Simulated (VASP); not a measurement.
Crystal: InSbO2.

```
In Sb O
1.0
     3.34837   -0.00525   -0.04354
    -1.67873    2.90577    0.03539
    -0.17739    0.06408   13.78377
In Sb O
2 2 4
Direct
  0.05052 0.98156 0.00374
  0.97106 0.03961 0.50109
  0.33800 0.60679 0.27261
  0.62221 0.33650 0.74502
  0.33437 0.68511 0.08350
  0.70048 0.37753 0.58185
  0.32096 0.63522 0.40638
  0.69885 0.33244 0.91204
```

The cell was built by a generator and needn't be a form met in nature.

```yaml
Program: VASP 6.6.1
Task: relaxation of cell and atoms
Functional: PBE
Potentials_or_basis: VASP PAW PBE potentials, release 64 (In_d, Sb, O)
Cutoff: 520 eV
k_mesh: 8 × 8 × 2
Occupations: gaussian, width 0.15 eV
Spin: no spin polarisation
```

At the start: pressure 4.3 GPa; volume 16.75 Å³/atom.

Problem. How do energy, volume and symmetry change on relaxing?

Solution. Over 27 steps the energy falls by 177.7 meV/atom and the volume is 16.51 Å³/atom (-1.4 %); space group Cmc2_1 (No. 36, to 0.05 Å).

Step by step:
| step | energy change (eV) | largest force (eV/Å) | pressure (GPa) | volume (Å³) |
| --- | --- | --- | --- | --- |
| 1 | 0.0000 | 6.3403 | 4.25 | 133.96 |
| 2 | -0.6363 | 1.0780 | -7.24 | 142.61 |
| 3 | -0.9304 | 0.8785 | -4.52 | 138.30 |
| 4 | -1.2466 | 0.7190 | 1.31 | 130.69 |
| 5 | -1.2522 | 0.6849 | 2.45 | 129.55 |
| 6 | -1.3449 | 0.3719 | 0.52 | 131.51 |
| 7 | -1.3532 | 0.3899 | -0.17 | 132.32 |
| 8 | -1.3780 | 0.2001 | -0.33 | 132.37 |
| 9 | -1.3822 | 0.2009 | -0.34 | 132.40 |
| 10 | -1.3942 | 0.1929 | 0.29 | 131.66 |
| 11 | -1.3927 | 0.2249 | 1.46 | 130.43 |
| 12 | -1.3969 | 0.1887 | 0.90 | 131.03 |
| 13 | -1.4038 | 0.1558 | 0.44 | 131.62 |
| 14 | -1.4061 | 0.1846 | -0.25 | 132.37 |
| 15 | -1.4117 | 0.1163 | -0.30 | 132.33 |
| 16 | -1.4156 | 0.1130 | -0.26 | 132.25 |
| 17 | -1.4180 | 0.0789 | 0.32 | 131.71 |
| 18 | -1.4180 | 0.0791 | 0.32 | 131.65 |
| 19 | -1.4195 | 0.0571 | -0.01 | 132.04 |
| 20 | -1.4195 | 0.0614 | -0.16 | 132.25 |
| 21 | -1.4204 | 0.0440 | -0.18 | 132.25 |
| 22 | -1.4205 | 0.0520 | -0.20 | 132.24 |
| 23 | -1.4212 | 0.0419 | 0.25 | 131.74 |
| 24 | -1.4212 | 0.0483 | 0.19 | 131.83 |
| 25 | -1.4218 | 0.0431 | 0.07 | 131.94 |
| 26 | -1.4218 | 0.0473 | 0.06 | 131.96 |
| 27 | -1.4220 | 0.0174 | -0.06 | 132.10 |

Final structure:
```
In Sb O
1.0
     3.34536    0.00204   -0.00090
    -1.67128    2.89649    0.00342
    -0.00400    0.00876   13.62820
In Sb O
2 2 4
Direct
  0.01377 0.99186 0.00072
  0.99442 0.00645 0.50078
  0.34092 0.66493 0.25070
  0.66940 0.33514 0.75069
  0.34632 0.65796 0.08306
  0.66206 0.33964 0.58302
  0.32927 0.67183 0.41872
  0.68029 0.32695 0.91853
```

The PBE cell relaxation behind this (8 atoms in its input) needed 14 min on 4 MPI ranks of AMD EPYC 7R13 (Zen 3). The command was `mpirun -np 4 vasp_std > vasp.out`. The host was shared, so the time is rough.

Refining the calculation:

The output of the VASP run above holds a warning:

```
You have a (more or less) 'small supercell' and for smaller cells
it is recommended to use the reciprocal-space projection scheme!
The real-space optimization is not efficient for small cells and it
is also less accurate ...
Therefore, set LREAL=.FALSE. in the INCAR file.
```

LREAL = Auto evaluates the projectors on a real-space grid. That approximation is meant to save time in large cells, and LREAL = .FALSE. avoids its error.

So the calculation was run again with this line in the INCAR, and nothing else changed:

```
LREAL = .FALSE.
```

The warning no longer appears.

|  | first run | second run |
| --- | --- | --- |
| relaxed volume per atom (Å³) | 16.51 | 16.48 |
| relaxed length of the first cell vector (Å) | 3.345 | 3.342 |
| relaxed length of the third cell vector (Å) | 13.628 | 13.623 |

Here the values hardly move, which could only be known by checking.

Both runs used VASP 6.6.1, the later one in a build with local bug fixes. The second took 37 min on one core of an Intel Xeon Platinum 8259CL, on a shared host.
